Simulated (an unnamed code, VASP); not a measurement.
## TiTe2 in two plane-wave programs

One calculation is typed for both programs; each brings its own data sets. How far apart do they land? The cell is taken from a series of runs on this material, whose earlier steps may have relaxed, scaled, displaced or heated it; both programs get it as it stands.

Calculated with the unnamed code; plane waves, with VASP 6.6.1 beside it; PBE.

## (1) Starting point

The cell holds 3 atoms: 1 Ti and 2 Te. Its edges and angles: a = 3.748 Å, b = 3.776 Å, c = 31.000 Å, α = 90.0°, β = 90.0°, γ = 119.8°. Vacuum lies along c.

## (2) the unnamed code: zone-centre phonons, PBE, pair 1

The unnamed code runs on its PAW soft_1 files.

Second derivatives magnify differences that forces hide, and they need a tight electronic threshold.

Contents of input.yaml:

```yaml
crystal:
  lattice:
    - [3.7478685862, 0.0, 0.0]
    - [-1.8739342931, 3.2782068997, 0.0]
    - [0.0, 0.0, 31.0]
  atoms:
    - { symbol: Ti, position: [0.3339911295, 0.6679822591, 0.3225806452] }
    - { symbol: Te, position: [0.6663377686, 0.3326755371, 0.3800283296] }
    - { symbol: Te, position: [0.6663377686, 0.3326755371, 0.2651329607] }
  periodic: [true, true, false]
kpoints:
  mp_grid: { grid: [12, 12, 1] }
hamiltonian:
  xc: pbe
  pseudopotentials: { kind: paw, paw: { folder: soft_1 } }
scf:
  occupations: { method: gaussian, width: 0.01 }
output:
  eigenvalues: true
phonons:
  method: dfpt
```

The run is started by

```bash
$ dft run input.yaml --threads 4 --pin off --max-ram 16384MiB --backend cpu --events-out ev --progress --plain --runs-dir out
```

Numbers of over 12 decimals in the logs are rounded to 6 here.

The log of the run:

```text
Warning: crystal.symmetry: narrowed to the stabiliser of the run's FFT grids — unitary ops 4 → 2. A phonons.method: dfpt run fills in the rows of the dynamical matrix that it does not solve by its symmetry operations, which is exact only for operations that map its FFT grids onto themselves: filled in by any other, the frequencies could depend on the order in which like atoms are typed, or, by more than the grids' own error, on where the crystal sits among the grids' points. Excluded: 2 operations. The run can therefore solve more perturbations, solve them on more k-points, or both, and cost more. [rest of the remark cut]
Engine: dft, aarch64-unknown-linux-gnu
Pseudopotentials: kind: paw
Pseudopotential: Ti, paw, valence charge 12, recommended cutoff 420 eV (normal), soft_1/Ti.paw
Pseudopotential: Te, paw, valence charge 16, recommended cutoff 420 eV (normal), soft_1/Te.paw
Functional definition: PBE
  parameter kappa = 0.804
  parameter beta = 0.066725
  exchange = pbe_x(kappa = kappa, mu = beta*pi^2/3)
  correlation = pbe_c(beta = beta)
Crystal: 3 atoms, lattice volume = 380.875 Å³
Basis set: ecut = 420 eV, 7487 PW (Γ), exchange–correlation on 54×54×432 points (8 copies of the dense FFT grid, shifted against one another)
Bands: 27, of which v1, the nominal top of the filled ones, is band 22 counted from 1 (21 counted from 0)
Symmetry: 4 space group operations
k-points: 43 of 144 (irreducible under 2 space group operations, time reversal used)
Non-local potential: Ti, projectors of the file, l = 0: 3, l = 1: 2, l = 2: 3, l = 3: 1
Non-local potential: Te, projectors of the file, l = 0: 2, l = 1: 2, l = 2: 2, l = 3: 1
PAW form: soft (Blöchl's): semilocal exchange-correlation on the pseudo side does not see the compensation charge
PAW one-centre angular grid: Ti, 590 points (default); XC on 64 Gauss nodes
PAW one-centre angular grid: Te, 590 points (default); XC on 64 Gauss nodes
Initial density: superposition of atomic densities (neutral atoms: chi_scale 0, normalization atom)
Initial wavefunctions: pseudopotential atomic-orbital guess
Functional: x = pbe(κ = 0.804, μ = 0.219515), c = pbe(β = 0.066725)
iter 1 solved again at ethr=2.77e-3 eV; its pass at ethr=3.10e-3 eV (dr2=1.22e0 eV) is discarded
SCF iter   1: F=—  HF=-16461.785855 eV  |F-HF|=—  |Δ(HF+E_count)|=         —  Δρ=1.47e-2  dr2=1.22e0  ethr=2.77e-3  ⟨swp⟩=1.4  Hψ=10138  notcnv=0
preconditioner: auto → Resta (q_TF=auto, 1.904 Å⁻¹)  ε∞=2.5  [insulator: Δε(μ)=0.158 eV  Ē_g=6.121 eV  σ=0.010 eV  W_gap=1.00  n_scr=18 (ndim 8)  ℏωp=7.6 eV  f_vac=0.745  D(μ)=0.00/eV (n_scr^D=0)  ε∞_Penn≈2.5  vacuum switching on, ρ_ref=2.7e-3 e/Å³]
SCF iter   2: F=—  HF=-16461.556032 eV  |F-HF|=—  |Δ(HF+E_count)|=   2.30e-1  Δρ=7.57e-3  dr2=1.92e-1  ethr=2.77e-3  ⟨swp⟩=3.1  Hψ=2093  notcnv=0
SCF iter   3: F=—  HF=-16461.611808 eV  |F-HF|=—  |Δ(HF+E_count)|=   5.58e-2  Δρ=9.71e-3  dr2=8.13e-1  ethr=4.36e-4  ⟨swp⟩=3.8  Hψ=2541  notcnv=0  defer=17  recentre
SCF iter   4: F=—  HF=-16461.551539 eV  |F-HF|=—  |Δ(HF+E_count)|=   6.03e-2  Δρ=3.70e-3  dr2=1.15e-1  ethr=4.36e-4  ⟨swp⟩=3.9  Hψ=2177  notcnv=0  defer=41
SCF iter   5: F=—  HF=-16461.543584 eV  |F-HF|=—  |Δ(HF+E_count)|=   7.95e-3  Δρ=4.02e-4  dr2=5.60e-4  ethr=2.61e-4  ⟨swp⟩=2.6  Hψ=1627  notcnv=0  defer=43
SCF iter   6: F=—  HF=-16461.543680 eV  |F-HF|=—  |Δ(HF+E_count)|=   9.55e-5  Δρ=2.04e-4  dr2=1.71e-4  ethr=1.27e-6  ⟨swp⟩=3.8  Hψ=2905  notcnv=0  defer=43
SCF iter   7: F=—  HF=-16461.543674 eV  |F-HF|=—  |Δ(HF+E_count)|=   5.49e-6  Δρ=3.89e-5  dr2=6.35e-6  ethr=3.89e-7  ⟨swp⟩=3.5  Hψ=2436  notcnv=0  defer=43
SCF iter   8: F=—  HF=-16461.543675 eV  |F-HF|=—  |Δ(HF+E_count)|=   2.99e-7  Δρ=1.03e-5  dr2=1.47e-6  ethr=1.44e-8  ⟨swp⟩=3.3  Hψ=1948  notcnv=0  defer=43
SCF iter   9: F=—  HF=-16461.543735 eV  |F-HF|=—  |Δ(HF+E_count)|=   6.05e-5  Δρ=3.41e-6  dr2=1.18e-7  ethr=3.35e-9  ⟨swp⟩=2.7  Hψ=1830  notcnv=0  defer=43
SCF iter  10: F=—  HF=-16461.543735 eV  |F-HF|=—  |Δ(HF+E_count)|=   9.42e-9  Δρ=4.08e-7  dr2=1.58e-9  ethr=2.67e-10  ⟨swp⟩=3.0  Hψ=1697  notcnv=0  defer=43
SCF iter  11: F=—  HF=-16461.543735 eV  |F-HF|=—  |Δ(HF+E_count)|=  9.60e-10  Δρ=1.72e-7  dr2=8.81e-11  ethr=3.58e-12  ⟨swp⟩=3.5  Hψ=2480  notcnv=0  defer=43
SCF iter  12: F=—  HF=-16461.543735 eV  |F-HF|=—  |Δ(HF+E_count)|=    0.00e0  Δρ=8.13e-8  dr2=3.57e-11  ethr=1.00e-12  ⟨swp⟩=19.8  Hψ=9012  notcnv=0
SCF iter  13: F=-16461.543735 eV  HF=-16461.543735 eV  |F-HF|=5.09e-11  |Δ(HF+E_count)|=  1.46e-11  Δρ=1.78e-8  dr2=9.57e-13  ethr=1.00e-12  ⟨swp⟩=6.7  Hψ=5878  notcnv=0
SCF 1 converged in 13 iterations: F = -16461.543735 eV  dr2 = 9.57e-13
  greatest PAW one-centre occupation: 0.999 electrons in one spin orbital (limit 2), on the Ti atom at site 0 (counted from 0), in its partial waves of l = 0
DFPT response loops at Γ: preconditioner auto → none (the input reference at scf.mixing.eps_inf says where Resta's filter doesn't serve); β = 0.50; Broyden in place of MSR1
SCF converged after 13 iterations
Free energy (F): -16461.543735 eV
Harris-Foulkes:  -16461.543735 eV  (|F-HF|=5.09e-11)
Internal energy: -16461.543735 eV  (E = F + TS)
E sigma→0 (E₀):  -16461.543735 eV
Fermi energy:    -5.240176 eV
--- Per-component energies (eV) ---
  E_band       = -1331.758788
  E_kinetic    = 623.302381
  E_local      = -88401.815228  (includes V_loc(G=0)·N_el)
  E_nonlocal   = 193.496722
  E_hartree    = 43784.346052
  E_xc         = -359.981613
  E_vxc        = -347.827050  (∫ρ·V_xc dr)
  E_paw        = -10385.798665  (= ΣΔE_a)
  E_vpaw       = -967.607893  (= ΣTr[D̂ρ^β])
  E_aug_tail   = 0.000107  (compensation charges beyond the density's cutoff)
  E_ewald      = 38084.906509
  E_smearing   = -0.000000  (= −TS)
  E_closure    = -0.000000  (closes the sum)
  Σ components = -16461.543735   (vs F -16461.543735, Δ=0.00e0)
--- Band table (eV; the first three rows and the last of 43) ---
  k-point 0: bands = [... 18 lower, -6.1214, -6.0624, -5.3847, -5.3314, -4.4297, -2.5852, -2.5532, -2.4665, ... 1 higher]
  k-point 1: bands = [... 18 lower, -6.2801, -6.0318, -5.4759, -5.4384, -4.4666, -2.8484, -2.7891, -2.5389, ... 1 higher]
  k-point 2: bands = [... 18 lower, -6.5278, -5.9486, -5.7478, -5.7000, -4.6148, -3.2164, -3.1358, -2.8672, ... 1 higher]
  k-point 42: bands = [... 18 lower, -7.8598, -7.3630, -7.2182, -5.8915, -4.7510, -3.5665, -3.4227, -2.9898, ... 1 higher]
--- Phonons (Γ-DFPT): 9 representative perturbations + reference, on 43 of 144 k-points (Σ response iterations 37) ---
  ASR residual: 4.526e-5 → 0.000e0 eV/Å²; symmetrization residual: 3.303e-5 eV/Å²
  The last average, over the group as it would stand without the narrowing to the FFT grids, took up to 3.526e-6 eV/Å² of the zone centre's force constants
  ASR residual per site (eV/Å²): 4.53e-5 4.41e-5 4.16e-5
  Γ frequencies (cm⁻¹): 0.00 0.00 0.00 55.09 56.79 146.90 186.56 191.91 252.43
  non-analytic LO–TO correction: not included (Born effective charges unavailable; polar crystals: no LO–TO splitting at Γ)
```

Elapsed: 2.2 min, on 4 threads of Arm Neoverse V1, shared host; peak memory 1.8 GiB.

The column dr2 measures how far the density is from self-consistency, as an energy; F and HF (Harris–Foulkes) agree once it is small.

[end of part 1 of 3]

[Lines on the potential files, build, host, timing and source positions are cut from VASP's logs without a mark.]

[Logs are printed without paths, hosts, clocks, repeated set-up lines and the standing remarks that a program may print on its own settings, such as how far it seeks lower states.]

[Hosts, paths, dates, database ids (printed as entryN), source tags and the programs' standing remarks are cut or masked in the printed files.]

[VASP runs that did not converge can be left out without a line of their own.]
